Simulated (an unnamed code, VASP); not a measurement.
# Cross-check of SiTe2 between VASP and the unnamed code

Wanted: the spread between two codes on one cell, functional and k mesh. The structure shown is the end of the unnamed-code relaxation below.

Method: plane waves, with VASP 6.6.1 beside it; LDA, in the unnamed code.

### Step 1. Set-up

The cell holds 3 atoms: 1 Si and 2 Te. Cell: a = 3.714 Å, b = 3.714 Å, c = 30.424 Å, α = 90.0°, β = 90.0°, γ = 120.0°. Vacuum lies along c.

### Step 2. The unnamed code: relaxation, LDA

The unnamed code runs on its PAW soft_1 files.

This run makes the geometry at which the two programs are then compared.

Input file input.yaml:

```yaml
crystal:
  lattice:
    - [3.7156335798, 0.0, 0.0]
    - [-1.8578167899, 3.2178330712, 0.0]
    - [0.0, 0.0, 30.424]
  atoms:
    - { symbol: Si, position: [0.0, 0.0, 0.328687878] }
    - { symbol: Te, position: [0.3333333333, 0.6666666667, 0.3815982808] }
    - { symbol: Te, position: [0.6666666667, 0.3333333333, 0.2757774752] }
  periodic: [true, true, false]
kpoints:
  mp_grid: { grid: [18, 18, 1] }
hamiltonian:
  xc: lda
  pseudopotentials: { kind: paw, paw: { folder: soft_1 }, xc_functional: pbe }
scf:
  occupations: { method: methfessel_paxton, width: 0.2 }
output:
  forces: true
  stress: true
  eigenvalues: true
  write_density: true
  write_potential: true
  elf: true
  volumetric_format: npy
relax:
  adjacent_minimum: "off"
  f_tol: 0.001
  max_steps: 60
  cell: { stress_2d_tol: 0.002 }
```

The run is started by

```sh
dft run input.yaml --threads 8 --pin off --max-ram 16384MiB --backend cpu --events-out ev --progress --plain --runs-dir out
```

Numbers of over 12 decimals in the logs are rounded to 6 here.

Output:

```text
Engine: dft, aarch64-unknown-linux-gnu
Pseudopotentials: kind: paw
Pseudopotential: Si, paw, valence charge 4, recommended cutoff 420 eV (normal), soft_1/Si.paw
Pseudopotential: Te, paw, valence charge 16, recommended cutoff 420 eV (normal), soft_1/Te.paw
Functional definition: SPW92
  exchange = slater_x
  correlation = pw_c
Crystal: 3 atoms, lattice volume = 363.758 Å³
Basis set: ecut = 420 eV, 7145 PW (Γ)
Bands: 22, of which v1, the nominal top of the filled ones, is band 18 counted from 1 (17 counted from 0)
Symmetry: 12 space group operations
Space group: P-3m1 (ITA 164), of the structure as read, at distance tolerance 7.1e-5 Å
k-points: 37 of 324
Non-local potential: Si, projectors of the file, l = 0: 2, l = 1: 2, l = 2: 1
Non-local potential: Te, projectors of the file, l = 0: 2, l = 1: 2, l = 2: 2, l = 3: 1
PAW form: soft (Blöchl's): semilocal exchange-correlation on the pseudo side does not see the compensation charge
PAW frozen core: Si, regenerated for the run's functional, and the local potential with it (the file was generated under x = pbe(κ = 0.804, μ = 0.219515), c = pbe(β = 0.066725))
PAW frozen core: Te, regenerated for the run's functional, and the local potential with it (the file was generated under x = pbe(κ = 0.804, μ = 0.219515), c = pbe(β = 0.066725))
PAW one-centre angular grid: Si, 110 points (default); XC on 64 Gauss nodes
PAW one-centre angular grid: Te, 590 points (default); XC on 64 Gauss nodes
Initial density: superposition of atomic densities (neutral atoms: chi_scale 0, normalization atom)
Initial wavefunctions: pseudopotential atomic-orbital guess
Functional: x = slater, c = lda
iter 1 solved again at ethr=1.70e-3 eV; its pass at ethr=3.10e-3 eV (dr2=6.11e-1 eV) is discarded
SCF iter   1: F=—  HF=-14263.106691 eV  |F-HF|=—  |Δ(HF+E_count)|=         —  Δρ=9.75e-3  dr2=6.25e-1  ethr=1.70e-3  ⟨swp⟩=1.7  Hψ=8243  notcnv=0
preconditioner: auto → LDOS  [metal: Δε(μ)=0.073 eV  Ē_g=8.671 eV  σ=0.200 eV  W_gap=0.29  n_scr=16 (ndim 8)  ℏωp=7.8 eV  f_vac=0.747  D(μ)=1.37/eV (n_scr^D=6)  β→1.0]
SCF iter   2: F=—  HF=-14263.037543 eV  |F-HF|=—  |Δ(HF+E_count)|=   6.91e-2  S|Δr|=    0.00e0  Δρ=4.57e-3  dr2=3.36e-1  ethr=1.70e-3  ⟨swp⟩=5.2  Hψ=2449  notcnv=0
SCF iter   3: F=—  HF=-14262.975259 eV  |F-HF|=—  |Δ(HF+E_count)|=   6.23e-2  S|Δr|=    0.00e0  Δρ=1.89e-3  dr2=3.11e-2  ethr=9.34e-4  ⟨swp⟩=4.2  Hψ=2442  notcnv=0
SCF iter   4: F=—  HF=-14262.968264 eV  |F-HF|=—  |Δ(HF+E_count)|=   6.99e-3  S|Δr|=    0.00e0  Δρ=2.47e-4  dr2=6.65e-4  ethr=8.65e-5  ⟨swp⟩=3.7  Hψ=1779  notcnv=0
SCF iter   5: F=—  HF=-14262.968137 eV  |F-HF|=—  |Δ(HF+E_count)|=   1.27e-4  S|Δr|=    0.00e0  Δρ=7.04e-5  dr2=2.88e-5  ethr=1.85e-6  ⟨swp⟩=3.6  Hψ=1615  notcnv=0
SCF iter   6: F=—  HF=-14262.968180 eV  |F-HF|=—  |Δ(HF+E_count)|=   4.29e-5  S|Δr|=    0.00e0  Δρ=1.15e-5  dr2=2.97e-7  ethr=8.00e-8  ⟨swp⟩=3.5  Hψ=1964  notcnv=0
SCF iter   7: F=-14262.968181 eV  HF=-14262.968181 eV  |F-HF|=2.21e-8  |Δ(HF+E_count)|=   4.86e-7  S|Δr|=    0.00e0  Δρ=1.50e-6  dr2=8.26e-9  ethr=2.78e-10  ⟨swp⟩=23.7  Hψ=9962  notcnv=0
SCF 1 converged in 7 iterations: F = -14262.968181 eV  dr2 = 8.26e-9
  greatest PAW one-centre occupation: 0.999 electrons in one spin orbital (limit 2), on the Te atom at site 2 (counted from 0), in its partial waves of l = 2
relax step   1: F+E_penalty+E_count = -14262.96818059 eV  Δ(F+E_penalty+E_count) = +0.000e0 eV  max|allowed force component| = 3.944e-3 eV/Å  Δτ_max = 0.0000 Å  P = -0.035 N/m  Ω = 363.758 Å³  fix = [c, alpha, beta]  reactions: c +0.000 N/m  (7 SCF iters, dr2 threshold 1.00e-7 eV, accepted)
[...]
relax step   5: F+E_penalty+E_count = -14262.96820986 eV  Δ(F+E_penalty+E_count) = -1.438e-6 eV  max|allowed force component| = 1.764e-5 eV/Å  Δτ_max = 0.0001 Å  P = +0.000 N/m  Ω = 363.471 Å³  energy of the carried Pulay correction = +1.593e-5 eV  fix = [c, alpha, beta]  reactions: c +0.000 N/m  (4 SCF iters, dr2 threshold 8.64e-11 eV, accepted)
[...]
relax step   6: F+E_penalty+E_count = -14262.96819504 eV  Δ(F+E_penalty+E_count) = +1.481e-5 eV  max|allowed force component| = 1.530e-5 eV/Å  Δτ_max = 0.0000 Å  P = +0.000 N/m  Ω = 363.471 Å³  fix = [c, alpha, beta]  reactions: c +0.000 N/m  stress off target by 1.22e-5 N/m on what of the cell is left free  SCF on the basis re-selected at this cell (its energy is not comparable with the rows above)  (8 SCF iters)
basis re-selected at this cell: Δ(F+E_penalty+E_count) = +1.481e-5 eV, ΔP = -0.000 N/m vs the last step (what re-selecting the basis moved, of the pressure what is left beyond the Pulay correction that the steps carried, after the strain that the cell walked since its last selection, with what the two solves' SCF thresholds leave and, on support functions, any second-order correction that the steps lacked; it is no m [...]
WARN: The output density's exchange-correlation potential varies sharply where the density is thin. Do not read a vacuum level from v_tot or v_xc, or from such a field of the output density. On a cell that repeats whose density bears no net charge and no dipole along the vacuum's axis use v_es (v_loc + v_h of the components); under efield.dipole_correction with no amplitude use v_es + v_field, which holds any externa [...]
SCF converged after 8 iterations
Stability not checked: this state was not tested for a lower state beside it, because cold or Methfessel-Paxton smearing, or corrected tetrahedra, fill the levels in a way that the test cannot read (fill_not_monotonic; see scf.lower_state_search)
Free energy (F): -14262.968195 eV
Harris-Foulkes:  -14262.968195 eV  (|F-HF|=9.09e-12)
Internal energy: -14262.968184 eV  (E = F + TS)
E sigma→0 (E₀):  -14262.968192 eV
Entropy (-TS):   -0.000011 eV (-0.004 meV/atom)
Fermi energy:    -4.994572 eV
--- Per-component energies (eV) ---
  E_band       = -997.620826
  E_kinetic    = 389.928531
  E_local      = -59781.579280  (includes V_loc(G=0)·N_el)
  E_nonlocal   = 165.746373
  E_hartree    = 29640.773983
  E_xc         = -300.807447
  E_vxc        = -254.263533  (∫ρ·V_xc dr)
  E_paw        = -9522.374392  (= ΣΔE_a)
  E_vpaw       = -799.001052  (= ΣTr[D̂ρ^β])
  E_aug_tail   = 0.000183  (compensation charges beyond the density's cutoff)
  E_ewald      = 25143.902250
  E_core_change = 1.441615  (= ΣΔE_core)
  E_smearing   = -0.000011  (= −TS)
  E_closure    = 0.000000  (closes the sum)
  Σ components = -14262.968195   (vs F -14262.968195, Δ=0.00e0)
--- Forces (eV/Å), atoms counted from 1 ---
  atom   1  Si    -0.00000000     0.00000000     0.00000000
  atom   2  Te    -0.00000000     0.00000000    -0.00001530
  atom   3  Te    -0.00000000    -0.00000000     0.00001530
  max |Σ_I F_I| component: 4.63e-18 eV/Å
--- 2D stress c σ (N/m, compression-positive) ---
        0.000012      -0.000000       0.000000
       -0.000000       0.000012       0.000000
        0.000000       0.000000       0.000000
  P = ½ c Tr σ = 0.0000 N/m
--- Band table (eV; the first three rows and the last of 37) ---
  k-point 0: bands = [... 14 lower, -5.5065, -5.5065, -4.9140, -4.9140, -3.4886, -1.7651, -1.6097, -1.6097]
  k-point 1: bands = [... 14 lower, -6.0359, -5.7168, -5.1365, -4.8012, -3.1656, -1.7944 (-1.7944°), -1.5617, -1.4455]
  k-point 2: bands = [... 14 lower, -6.9418, -6.1043, -5.7534, -4.7037, -2.8505, -1.9900, -1.4012, -0.8883]
  k-point 36: bands = [... 14 lower, -9.6887, -9.5333, -6.5323, -6.5323, -4.4315, -0.9570, -0.9570, -0.4121]
  ° read free of the cell's end (the report's vacuum.weakly_bound_levels)
--- Relaxed structure (5 steps of the walk, 4 accepted, 1 SCFs on fresh bases) ---
  F+E_penalty+E_count = -14262.96819504 eV   max|allowed force component| = 1.530e-5 eV/Å   (the final SCF, on the basis selected at the relaxed cell)
  cell:  # Å, volume = 363.4710 Å³
    - [3.714167, 0.0, 0]
    - [-1.857083, 3.216563, 0]
    - [0, 0, 30.424]
  atoms:
    - { symbol: Si, position: [0, 0, 0.328687878] }
    - { symbol: Te, position: [0.333333, 0.666667, 0.381623] }
    - { symbol: Te, position: [0.666667, 0.333333, 0.275753] }
```

It took 17 s on 8 threads of Arm Neoverse V1, shared host; peak memory 0.91 GiB.

In the SCF lines HF is the Harris–Foulkes energy and dr2 the Hartree energy of the density residual, in eV; the loop may stop once dr2 is under the threshold and the program's other checks hold. Hψ counts applications of the Hamiltonian.

### Step 3. VASP: single point, LDA

The same cell, functional (in two slightly different forms), mesh and smearing now go to VASP, with its own data sets.

Lines of VASP's logs that name or quote its potential files are left out.

Input file INCAR:

```
SYSTEM = SiTe2
PREC = Accurate
ENCUT = 400
EDIFF = 1E-06
NELM = 120
ISMEAR = 1
SIGMA = 0.2
LREAL = .FALSE.
ALGO = Normal
GGA = PW92
NBANDS = 14
LORBIT = 11
LWAVE = .FALSE.
LCHARG = .FALSE.
ISIF = 2
LDIPOL = .TRUE.
IDIPOL = 3
DIPOL = 0.5 0.5 0.329
LVHAR = .TRUE.
LASPH = .TRUE.
GGA_COMPAT = .FALSE.
NELMDL = -8
KPAR = 2
```

Input file POSCAR:

```
SiTe2
1.0
    3.7141666697      0.0000000000      0.0000000000
   -1.8570833348      3.2165626898      0.0000000000
    0.0000000000      0.0000000000     30.4240000000
Si Te
1 2
Direct
    0.0000000000      0.0000000000      0.3286878780
    0.3333333333      0.6666666667      0.3816225242
    0.6666666667      0.3333333333      0.2757532318
```

Input file KPOINTS:

```
Automatic mesh
0
Gamma
18 18 1
0 0 0
```

Potentials, in the order of the species: Si and Te (LDA family, release 64).

The run is started by

```sh
mpirun -np 2 vasp_std
```

Output:

```text
[banner, memory and clock lines left out]
running    2 mpi-ranks, on    1 nodes
 distrk:  each k-point on    1 cores,    2 groups
 distr:  one band on    1 cores,    1 groups

 POSCAR found type information on POSCAR SiTe
 POSCAR found :  2 types and       3 ions
|                                                                             |
|               ----> ADVICE to this user running VASP <----                  |
|                                                                             |
|     You enforced a specific xc type in the INCAR file but a different       |
|     [... a line on the potential file left out ...]
|     I HOPE YOU KNOW WHAT YOU ARE DOING!                                     |
|                                                                             |

 LDA part: xc-table for (Slater(with rela. corr.)+PW92), standard interpolation
 POSCAR, INCAR and KPOINTS ok, starting setup
 FFT: planning ... GRIDC
 FFT: planning ... GRID_SOFT
 FFT: planning ... GRID
 WAVECAR not read
 entering main loop
       N       E                     dE             d eps       ncg     rms          rms(c)
DAV:   1     0.994718010698E+02    0.99472E+02   -0.38763E+03  1036   0.619E+02
DAV:   2    -0.357790965696E+01   -0.10305E+03   -0.96454E+02  1726   0.121E+02
DAV:   3    -0.131455043241E+02   -0.95676E+01   -0.94286E+01  1384   0.468E+01
DAV:   4    -0.134521555071E+02   -0.30665E+00   -0.30499E+00  1442   0.104E+01
DAV:   5    -0.134620747876E+02   -0.99193E-02   -0.99180E-02  1710   0.194E+00
DAV:   6    -0.134621885306E+02   -0.11374E-03   -0.11374E-03  1526   0.166E-01
DAV:   7    -0.134621941911E+02   -0.56605E-05   -0.56605E-05  1704   0.332E-02
DAV:   8    -0.134621943310E+02   -0.13996E-06   -0.13976E-06  1296   0.388E-03    0.977E+00
DAV:   9    -0.133527118689E+02    0.10948E+00   -0.93470E-02  1342   0.206E+00    0.531E+00
DAV:  10    -0.133200142622E+02    0.32698E-01   -0.72685E-02  1378   0.152E+00    0.532E-01
DAV:  11    -0.133194768890E+02    0.53737E-03   -0.78927E-03  1360   0.572E-01    0.286E-01
DAV:  12    -0.133195053610E+02   -0.28472E-04   -0.81225E-04  1684   0.168E-01    0.160E-01
DAV:  13    -0.133197523293E+02   -0.24697E-03   -0.41824E-04  1270   0.108E-01    0.905E-02
DAV:  14    -0.133197730611E+02   -0.20732E-04   -0.55429E-05  1282   0.480E-02    0.250E-02
[...]
DAV:  18    -0.133203923593E+02   -0.11431E-03   -0.76604E-06  1288   0.838E-03    0.349E-03
DAV:  19    -0.133204186872E+02   -0.26328E-04   -0.61170E-07  1188   0.314E-03    0.162E-03
DAV:  20    -0.133204552800E+02   -0.36593E-04   -0.19087E-06  1176   0.361E-03    0.125E-03
DAV:  21    -0.133204621346E+02   -0.68546E-05   -0.16332E-07  1088   0.126E-03    0.824E-04
DAV:  22    -0.133204657241E+02   -0.35895E-05   -0.10382E-07  1052   0.946E-04    0.439E-04
DAV:  23    -0.133204674798E+02   -0.17556E-05   -0.36400E-08  1088   0.596E-04    0.299E-04
DAV:  24    -0.133204685448E+02   -0.10650E-05   -0.14974E-08  1016   0.384E-04    0.219E-04
DAV:  25    -0.133204689553E+02   -0.41049E-06   -0.38658E-09  1016   0.253E-04
   1 F= -.13320469E+02 E0= -.13320474E+02  d E =0.162424E-04
```

Parts of OUTCAR (step 3):

```text
ion  position               nearest neighbor table
   1  0.000  0.000  0.329-   3 2.68   2 2.68   3 2.68   2 2.68   3 2.68   2 2.68
   2  0.333  0.667  0.382-   1 2.68   1 2.68   1 2.68
   3  0.667  0.333  0.276-   1 2.68   1 2.68   1 2.68

  LATTYP: Found a hexagonal cell.
 ALAT       =     3.7141666697
 C/A-ratio  =     8.1913394593

 Subroutine GETGRP returns: Found 12 space group operations
 (whereof  6 operations were pure point group operations)

The static configuration has the point symmetry C_3v.
 The point group associated with its full space group is D_3d.

 Found     37 irreducible k-points:

   k-points           NKPTS =     37   k-points in BZ     NKDIM =     37   number of bands    NBANDS=     14

   dimension x,y,z NGX =    24 NGY =   24 NGZ =  200
   dimension x,y,z NGXF=    48 NGYF=   48 NGZF=  400

   ENCUT  =  400.0 eV  29.40 Ry    5.42 a.u.   6.06  6.06 49.61*2*pi/ulx,y,z

   NELECT =      16.0000    total number of electrons

 k-points in reciprocal lattice and weights: Automatic mesh
   0.00000000  0.00000000  0.00000000       0.003
   0.05555556  0.00000000  0.00000000       0.019
   0.11111111  0.00000000  0.00000000       0.019
   0.16666667 -0.00000000  0.00000000       0.019
   0.22222222 -0.00000000  0.00000000       0.019
   0.27777778  0.00000000  0.00000000       0.019
   0.33333333  0.00000000  0.00000000       0.019
   0.38888889 -0.00000000  0.00000000       0.019
   0.44444444 -0.00000000  0.00000000       0.019
[...]
0.33333333  0.27777778  0.00000000       0.037
   0.33333333  0.33333333  0.00000000       0.006

 dipolmoment           0.000000      0.000000      0.000002 electrons x Angstroem

 average (electrostatic) potential at core
       1 -94.0989       2 -97.5154       3 -97.5154

 E-fermi :  -2.4474

 k-point     1 :       0.0000    0.0000    0.0000
  band No.  band energies     occupation
    ...
      2     -14.3303      2.00000
      3      -8.7089      2.00000
      4      -4.5425      2.00000
      5      -2.9680      2.00144
      6      -2.9680      2.00144
      7      -2.3686      0.38733
      8      -2.3686      0.38733
      9      -0.9338     -0.00000
     10       0.7825     -0.00000
     11       0.9282     -0.00000
    ...

 k-point     2 :       0.0556    0.0000    0.0000
  band No.  band energies     occupation
    ...
      3      -8.6908      2.00000
      4      -4.5183      2.00000
      5      -3.4973      2.00000
      6      -3.1787      2.00000
      7      -2.5902      1.92925
      8      -2.2548     -0.04163
      9      -0.6105     -0.00000
     10       0.7455     -0.00000
     11       0.9752     -0.00000
     12       1.1014     -0.00000
    ...

 k-point     3 :       0.1111    0.0000    0.0000
  band No.  band energies     occupation
    ...
      3      -8.6451      2.00000
      4      -4.5071      2.00000
      5      -4.3941      2.00000
      6      -3.5671      2.00000
      7      -3.2066      2.00000
      8      -2.1554     -0.05880
      9      -0.2981     -0.00000
     10       0.5552     -0.00000
     11       1.1339     -0.00000
     12       1.6585      0.00000
    ...

  Total        0.0638783      0.0638783      0.1045028      0.0000000      0.0000000      0.0000000
  in kB        0.2815753      0.2815753      0.4606476      0.0000000      0.0000000      0.0000000
  external PRESSURE =       0.3412661 kB  Pullay stress =       0.0000000 kB

  energy-cutoff  :      400.00
  volume of cell :      363.47
      direct lattice vectors                 reciprocal lattice vectors
     3.714166670  0.000000000  0.000000000     0.269239398  0.155445439  0.000000000
    -1.857083335  3.216562690  0.000000000     0.000000000  0.310890878  0.000000000
     0.000000000  0.000000000 30.424000000     0.000000000  0.000000000  0.032868788

 POSITION                                       TOTAL-FORCE (eV/Angst)
 -----------------------------------------------------------------------------------
      0.00000      0.00000     10.00000        -0.000000      0.000000     -0.000000
     -0.00000      2.14438     11.61048         0.000000      0.000000      0.036655
      1.85708      1.07219      8.38952        -0.000000     -0.000000     -0.036655
 -----------------------------------------------------------------------------------
    total drift:                               -0.000000      0.000000      0.000012

  FREE ENERGIE OF THE ION-ELECTRON SYSTEM (eV)
  ---------------------------------------------------
  free  energy   TOTEN  =       -13.3204689553 eV

  energy  without entropy=      -13.3204851976  energy(sigma->0) =      -13.32047437

 vacuum level on the upper side and lower side of the slab         2.556         2.556

 total charge
# of ion       s       p       d       tot
------------------------------------------
    1        0.774   0.757   0.000   1.531
    2        1.403   1.960   0.047   3.411
    3        1.403   1.960   0.047   3.411
--------------------------------------------------
tot          3.581   4.677   0.095   8.352

[... 3 further parts left out ...]
```

The run ends at a pressure of 0.03 GPa, with forces up to 0.037 eV/Å.

### Step 4. Comparison

Known differences besides the potentials themselves: the unnamed code cuts the interaction across the vacuum, VASP repeats the sheet with a dipole correction (LDIPOL); the data sets hold 36 valence electrons in the unnamed code (on its PAW soft_1 files) and 16 in VASP; the cutoff is 420 eV in the unnamed code and 400 eV in VASP; VASP's log shows a relativistic correction to its local exchange, the unnamed code's none. Total energies have different zeros and are not compared.

The largest component of a force difference here is 37 meV/Å. Where the cell holds vacuum, a pressure given here is an average over it and none of the material.

### Step 5. What the set-up changes

Further runs change the set-up of one program: the unnamed code's method, potentials or start, or VASP's data sets, cutoff or form of LDA. The table gives that difference for each run.

```csv
run,r.m.s. force difference (meV/Å)
as above,17
VASP with the data sets Si_sv_GW and Te and a cutoff of 720 eV,18
```

### Step 6. What came out

```
r.m.s. force difference (single point, LDA) : 17 meV/Å
```

In words: The r.m.s. force difference is 17 meV/Å (single point, LDA), beyond the 12 meV/Å picked in this series as the mark of a large difference. The data sets hold unlike numbers of valence electrons (36 in the unnamed code and 16 in VASP), so part of the differences may come from the potentials. For single point, LDA, no further run moves any of the tabulated differences by more than a quarter of its size. Such differences can come from data sets, numerical settings and the points named under the comparisons, not from the functional's error against experiment.

[Lines on the potential files, build, host, timing and source positions are cut from VASP's logs without a mark.]

[Logs are printed without paths, hosts, clocks, repeated set-up lines and the standing remarks that a program may print on its own settings, such as how far it seeks lower states.]

[Hosts, paths, dates, database ids (printed as entryN), source tags and the programs' standing remarks are cut or masked in the printed files.]
